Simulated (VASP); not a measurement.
Runs of VASP 6.6.1 on LiH. The structure is that of space group P-6m2 (No. 187), or close to it. The cells are those of the table. 

```csv
task,level,potentials or basis,cell,cutoff (eV),gap on the mesh (eV),relaxed volume (Å³/atom)
relaxation of cell and atoms,r2SCAN,"VASP PAW PBE potentials, release 64 (Li_sv, H)","relaxed from a = 3.078, b = 3.078, c = 24.600 Å, angles 90.0, 90.0, 120.0°, 2 atoms",600,4.02,100.41
single point,PBEsol,"VASP PAW PBE potentials, release 64 (Li_sv, H)","a = 3.078, b = 3.078, c = 24.600 Å, angles 90.0, 90.0, 120.0°, 2 atoms",520,3.43,-
single point,LDA,"VASP PAW LDA potentials, release 64 (Li_sv, H)","a = 3.026, b = 3.026, c = 24.600 Å, angles 90.0, 90.0, 120.0°, 2 atoms",520,3.26,-
single point,r2SCAN,"VASP PAW PBE potentials, release 64 (Li_sv, H)","a = 3.088, b = 3.088, c = 24.600 Å, angles 90.0, 90.0, 120.0°, 2 atoms",520,(b),-
relaxation of cell and atoms,PBEsol,"VASP PAW PBE potentials, release 64 (Li_sv, H)","relaxed from a = 3.078, b = 3.078, c = 24.600 Å, angles 90.0, 90.0, 120.0°, 2 atoms",600,3.43,(a)
relaxation of cell and atoms,LDA,"VASP PAW LDA potentials, release 64 (Li_sv, H)","relaxed from a = 3.078, b = 3.078, c = 24.600 Å, angles 90.0, 90.0, 120.0°, 2 atoms",600,3.26,63.36
```

Alike in all rows: no spin polarisation; k mesh 12 × 12 × 1; smearing fermi-dirac 0.02 eV.

Task: Fill in the values left out.

Result: (a) 63.99; (b) 4.03.

Caveats: the cutoff is under 1.25 times the usual one of these potentials, so pressure, stress and relaxed cells hold a basis-set (Pulay) error; the PAW data sets were made with another functional, which shifts forces and pressure a little (at least some runs); the relaxation moved the vacuum too, so the length across it says nothing of the material (at least some runs); the volume moved by over 15 % at a fixed basis, so the end points are rough (at least some runs).

A k mesh can miss the band edges.

Wall times with 2 atoms in the input: LDA single point, 53 s; PBEsol single point, 66 s; LDA cell relaxation, 2.7 min; r2SCAN single point, 2.9 min; r2SCAN cell relaxation, 12 min; PBEsol cell relaxation, 12 min. They ran on one MPI rank of various AMD EPYC and Intel Xeon processors. Launch command: `mpirun -np 1 vasp_std > vasp.out`. This isn't a like-for-like benchmark. The hosts were shared, so the times are rough.

Checking the settings:

A setting needs another look in some of the VASP runs behind these results. ISIF = 3 relaxes the whole cell, including the vector across the vacuum. That length has no physical value to relax to, so the relaxed volume means nothing, and if the vacuum shrinks the periodic images begin to interact. Only the in-plane vectors should relax.

Each run in the table below was done again with the change shown and all else as before. No other runs are compared here.

| run | change | quantity | first run | second run |
| --- | --- | --- | --- | --- |
| LiH, PBEsol, 12×12×1 mesh | third vector fixed | length of the vector across the vacuum (Å) | 15.629 | 24.600 |
| LiH, LDA, 12×12×1 mesh | third vector fixed | length of the vector across the vacuum (Å) | 16.008 | 24.600 |

The first runs' lengths across the vacuum, and their volumes, are artefacts of the relaxation.

All runs used VASP 6.6.1, the later ones in a build with local bug fixes that don't change this comparison. The second runs took 56 s to 57 s each on one core of an Intel Xeon, on a shared host.
